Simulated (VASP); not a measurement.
# Be3CdSe4 (P1) in VASP: relaxation of cell and atoms with PBE

Aim: the relaxation of cell and atoms of Be3CdSe4 with PBE.

Everything below comes from runs of VASP 6.6.1. Logs are shortened: lines on timing, memory, paths and dates and some standing lists are left out, and cuts for length are marked.

### Step 1. Starting point

The typed cell holds 8 atoms: a = 6.664 Å, b = 6.573 Å, c = 6.558 Å, α = 130.95°, β = 130.98°, γ = 71.12°.

The cell was built by a generator and needn't be a form met in nature.

### Step 2. Relaxation of cell and atoms, PBE

File INCAR:

```
SYSTEM = Be3CdSe4
PREC = Normal
ENCUT = 520
EDIFF = 1E-5
ISMEAR = 0
SIGMA = 0.05
LREAL = Auto
LASPH = .TRUE.
NELM = 80
ALGO = Fast
ISIF = 3
LWAVE = .FALSE.
LCHARG = .FALSE.
GGA = PE
IBRION = 2
NSW = 110
EDIFFG = -0.03
ISYM = 0
KPAR = 4
```

File KPOINTS:

```
Automatic mesh
0
G
  5 5 5
  0 0 0
```

File POSCAR:

```
Be3CdSe4
1.0
   -2.6919859400      2.8069674800      5.4119446500
    2.7339086900     -2.6540082500      5.3555105000
    2.7166269400      2.6786492600     -5.3342033100
Be Cd Se
3 1 4
Direct
    0.7267718200      0.2309310900      0.4752603000
    0.2708762800      0.7528868700      0.5245875500
    0.9879791100      0.9900380300      0.9706645700
    0.5068519700      0.5048610300      0.0165165800
    0.0436043800      0.0821272600      0.4131166200
    0.9309687200      0.3549754100      0.0230768900
    0.6101565900      0.6232541900      0.5227000200
    0.3761976700      0.8934735500      0.9854715500
```

Potentials or basis: VASP PAW PBE potentials, release 64 (Be, Cd, Se).

On the command line:

```sh
$ cat potpaw_PBE.64/Be/POTCAR potpaw_PBE.64/Cd/POTCAR potpaw_PBE.64/Se/POTCAR > POTCAR
$ mpirun -np 4 vasp_std > vasp.out
```

OUTCAR:

```text
SYSTEM = Be3CdSe4
   PREC = Normal
   ENCUT = 520
   EDIFF = 1E-5
   ISMEAR = 0
   LREAL = Auto
   LASPH = .TRUE.
   NELM = 80
   ISIF = 3
   GGA = PE
   IBRION = 2
   NSW = 110
   EDIFFG = -0.03
   ISYM = 0

 ion  position               nearest neighbor table
   1  0.727  0.231  0.475-   5 2.20   8 2.21   7 2.31   6 2.43
   2  0.271  0.753  0.525-   8 2.11   7 2.15   6 2.36   5 2.45
   3  0.988  0.990  0.971-   6 2.13   5 2.31   7 2.39   8 2.41
   4  0.507  0.505  0.017-   7 2.46   8 2.52   6 2.66   5 2.83
   5  0.044  0.082  0.413-   1 2.20   3 2.31   2 2.45   4 2.83
   6  0.931  0.355  0.023-   3 2.13   2 2.36   1 2.43   4 2.66
   7  0.610  0.623  0.523-   2 2.15   1 2.31   3 2.39   4 2.46
   8  0.376  0.893  0.985-   2 2.11   1 2.21   3 2.41   4 2.52

IMPORTANT INFORMATION: All symmetrisations will be switched off!
NOSYMM: (Re-)initialisation of all symmetry stuff for point group C_1.

----------------------------------------------------------------------------------------

                                     Primitive cell

  volume of cell :     160.9330

  direct lattice vectors                    reciprocal lattice vectors
    -2.691985940  2.806967480  5.411944650    -0.001171386  0.181020374  0.090305495
     2.733908690 -2.654008250  5.355510500     0.183117445 -0.002129050  0.092189738
     2.716626940  2.678649260 -5.334203310     0.182660440  0.181521033 -0.003289816

  length of vectors
     6.664457940  6.572633356  6.558120824     0.202298864  0.205025558  0.257537463

  position of ions in fractional coordinates (direct lattice)
     0.726771820  0.230931090  0.475260300
     0.270876280  0.752886870  0.524587550
     0.987979110  0.990038030  0.970664570
     0.506851970  0.504861030  0.016516580
     0.043604380  0.082127260  0.413116620
     0.930968720  0.354975410  0.023076890
     0.610156590  0.623254190  0.522700020
     0.376197670  0.893473550  0.985471550

  ion indices of the primitive-cell ions
   primitive index   ion index
                 1           1
                 2           2
                 3           3
                 4           4
                 5           5
                 6           6
                 7           7
                 8           8

[... 92 lines left out ...]
  volume/ion in A,a.u.               =      20.12       135.75
  Fermi-wavevector in a.u.,A,eV,Ry     =   1.046188  1.977008 14.891692  1.094509
  Thomas-Fermi vector in A             =   2.181015
   LORBIT       =      0    0 simple, 1 ext, 2 COOP (PROOUT), +10 PAW based schemes
   GGA     = PE    functional components
   LHFCALC =     F    Hartree Fock is set to
   AEXX    =    0.0000 exact exchange contribution
   IVDW    =     0    specifies the selected vdW correction
   LEPSILON=     F    determine dielectric tensor
   LRPA    =     F    only Hartree local field effects (RPA)
 conjugate gradient relaxation of ions
 non-spin polarized calculation
 RMM-DIIS sequential band-by-band and
 Gauss-broadening in eV      SIGMA  =   0.05
  energy-cutoff  :      520.00
  volume of cell :      160.93
 maximum number of plane-waves:      4349
   NGX = 25   NGY = 25   NGZ = 25

--------------------------------------- Ionic step        1  -------------------------------------------

 number of electron      41.9999995 magnetization

 Free energy of the ion-electron system (eV)
  ---------------------------------------------------
  ext. energy  EPLUGINS =         0.00000000
  ---------------------------------------------------
  free energy    TOTEN  =       -30.87905289 eV

  energy without entropy =      -30.87905289  energy(sigma->0) =      -30.87905289

------------------------ aborting loop because EDIFF is reached ----------------------------------------

  FORCE on cell =-STRESS in cart. coord.  units (eV):
  Direction    XX          YY          ZZ          XY          YZ          ZX
  --------------------------------------------------------------------------------------
  -------------------------------------------------------------------------------------
  Total        1.5053354      0.6917381      1.9144000     -0.3840781     -2.6699533     -1.4253186
  in kB       14.9864504      6.8866373     19.0589159     -3.8237107    -26.5808696    -14.1898387
  external PRESSURE =      13.6440012 kB  Pullay stress =       0.0000000 kB
[... 107 lines left out ...]
  FREE ENERGIE OF THE ION-ELECTRON SYSTEM (eV)
  ---------------------------------------------------
  free  energy   TOTEN  =       -31.4583440363 eV

  energy  without entropy=      -31.4583440363  energy(sigma->0) =      -31.45834404

[... ionic steps 4 to 9 ...]

--------------------------------------- Ionic step       10  -------------------------------------------

 number of electron      42.0000004 magnetization

------------------------ aborting loop because EDIFF is reached ----------------------------------------
[... 79 lines left out ...]
--------------------------------------- Ionic step       12  -------------------------------------------

 number of electron      42.0000004 magnetization

 Free energy of the ion-electron system (eV)
  ---------------------------------------------------
  ext. energy  EPLUGINS =         0.00000000
  ---------------------------------------------------
  free energy    TOTEN  =       -31.61036044 eV

  energy without entropy =      -31.61036044  energy(sigma->0) =      -31.61036044

 E-fermi :   2.6963     XC(G=0):  -9.2486

 val. band max:        2.4807507496   @ k =   0.0000   0.0000   0.0000
 cond. band min:       5.0733269142   @ k =   0.0000   0.0000   0.0000
 fundamental gap:      2.5925761647
 Fermi energy:         2.6963496137

 k-point     1 :       0.0000    0.0000    0.0000
  band No.  band energies     occupation
      1     -10.8933      2.00000
      2      -9.5427      2.00000
      3      -9.5050      2.00000
      4      -9.5033      2.00000
      5      -5.1667      2.00000
      6      -5.1497      2.00000
[... 685 lines left out ...]
     25       7.2448      0.00000
     26       7.6554      0.00000

 [... further k-points ...]

------------------------ aborting loop because EDIFF is reached ----------------------------------------

  FORCE on cell =-STRESS in cart. coord.  units (eV):
  Direction    XX          YY          ZZ          XY          YZ          ZX
  --------------------------------------------------------------------------------------
  -------------------------------------------------------------------------------------
  Total        0.0383248     -0.0093742      0.0958745      0.0107112     -0.0382345     -0.0263505
  in kB        0.3834757     -0.0937978      0.9593137      0.1071751     -0.3825714     -0.2636611
  external PRESSURE =       0.4163305 kB  Pullay stress =       0.0000000 kB
[... 23 lines left out ...]
  FREE ENERGIE OF THE ION-ELECTRON SYSTEM (eV)
  ---------------------------------------------------
  free  energy   TOTEN  =       -31.6103604394 eV

  energy  without entropy=      -31.6103604394  energy(sigma->0) =      -31.61036044

 reached required accuracy - stopping structural energy minimisation
```

Run time: 13 min. Hardware: 4 MPI ranks of Intel Xeon Platinum 8375C at 2.90GHz (Ice Lake), shared host; peak memory 0.36 GiB.

What came out:

- Free energy: -31.6104 eV
- Relaxed volume: 20.02 Å³/atom
- Relaxed cell: a = 6.615 Å, b = 6.608 Å, c = 6.607 Å, α = 131.18°, β = 131.18°, γ = 71.49°
- Space group after relaxing (to 0.05 Å): I-42m (No. 121)
- Energy gained by relaxing: 91.4 meV/atom
- Ionic steps: 12
- Pressure after relaxing: 0.0 GPa
- Largest force after relaxing: 0.025 eV/Å
- Band gap on the k mesh: 2.59 eV, direct

Forces in eV/Å, atoms in the order of the input:
```
Be  -0.003  0.002  0.005
Be  -0.011  0.019  0.008
Be  -0.010 -0.007  0.005
Cd   0.017 -0.009  0.007
Se  -0.002  0.023  0.005
Se  -0.001 -0.012 -0.010
Se   0.006 -0.001 -0.025
Se   0.004 -0.015  0.005
```

Stress tensor (GPa, compression positive):
```
 0.04  0.01 -0.03
 0.01 -0.01 -0.04
-0.03 -0.04  0.10
```

The path:
| step | energy change (eV) | largest force (eV/Å) | pressure (GPa) | volume (Å³) |
| --- | --- | --- | --- | --- |
| 1 | 0.0000 | 1.8133 | 1.36 | 160.93 |
| 2 | -0.5297 | 0.8178 | -1.56 | 164.90 |
| 3 | -0.5793 | 0.4997 | -2.24 | 166.59 |
| 4 | -0.6998 | 0.2836 | 0.14 | 160.05 |
| 5 | -0.7014 | 0.2781 | 0.46 | 159.28 |
| 6 | -0.7200 | 0.1466 | 0.07 | 160.14 |
| 7 | -0.7201 | 0.1482 | 0.04 | 160.19 |
| 8 | -0.7245 | 0.1216 | -0.07 | 160.43 |
| 9 | -0.7276 | 0.0765 | -0.25 | 160.87 |
| 10 | -0.7300 | 0.0571 | 0.10 | 159.96 |
| 11 | -0.7301 | 0.0565 | 0.17 | 159.75 |
| 12 | -0.7313 | 0.0254 | 0.04 | 160.12 |

Final structure:
```xyz
8
Lattice="-2.7290 2.7371 5.3682 2.7308 -2.7264 5.3637 2.7299 2.7275 -5.3630" Properties=species:S:1:pos:R:3 pbc="T T T"
Be   -0.0234    2.7135    2.6545
Be    2.7070   -0.0163    2.6522
Be    2.7003    2.7252    5.3397
Cd    2.6843    2.7206   -0.0312
Se    1.1782    1.1820   -1.5040
Se    1.1756    4.2485    1.4499
Se    1.4991    1.5086    3.8727
Se    4.2221    1.2001    1.4376
```

Caveat: an odd mesh through Γ misses points on the zone boundary, where band edges often lie.

Checking the settings:

The output of the VASP run above holds a warning:

```
You have a (more or less) 'small supercell' and for smaller cells
it is recommended to use the reciprocal-space projection scheme!
The real-space optimization is not efficient for small cells and it
is also less accurate ...
Therefore, set LREAL=.FALSE. in the INCAR file.
```

LREAL = Auto evaluates the projectors on a real-space grid. That approximation is meant to save time in large cells, and LREAL = .FALSE. avoids its error.

So the calculation was run again with this line in the INCAR, and nothing else changed:

```
LREAL = .FALSE.
```

The warning no longer appears.

|  | first run | second run |
| --- | --- | --- |
| energy per atom, σ → 0 (eV) | -3.9513 | -3.9512 |
| relaxed volume per atom (Å³) | 20.02 | 20.01 |
| relaxed length of the first cell vector (Å) | 6.615 | 6.615 |
| relaxed length of the second cell vector (Å) | 6.608 | 6.607 |
| relaxed length of the third cell vector (Å) | 6.607 | 6.608 |
| gap on the k mesh (eV) | 2.59 | 2.59 |

Here the values hardly move, which could only be known by checking.

Both runs used VASP 6.6.1, the later one in a build with local bug fixes. The second took 10 min on one core of an Intel Xeon 6975P-C, on a shared host.
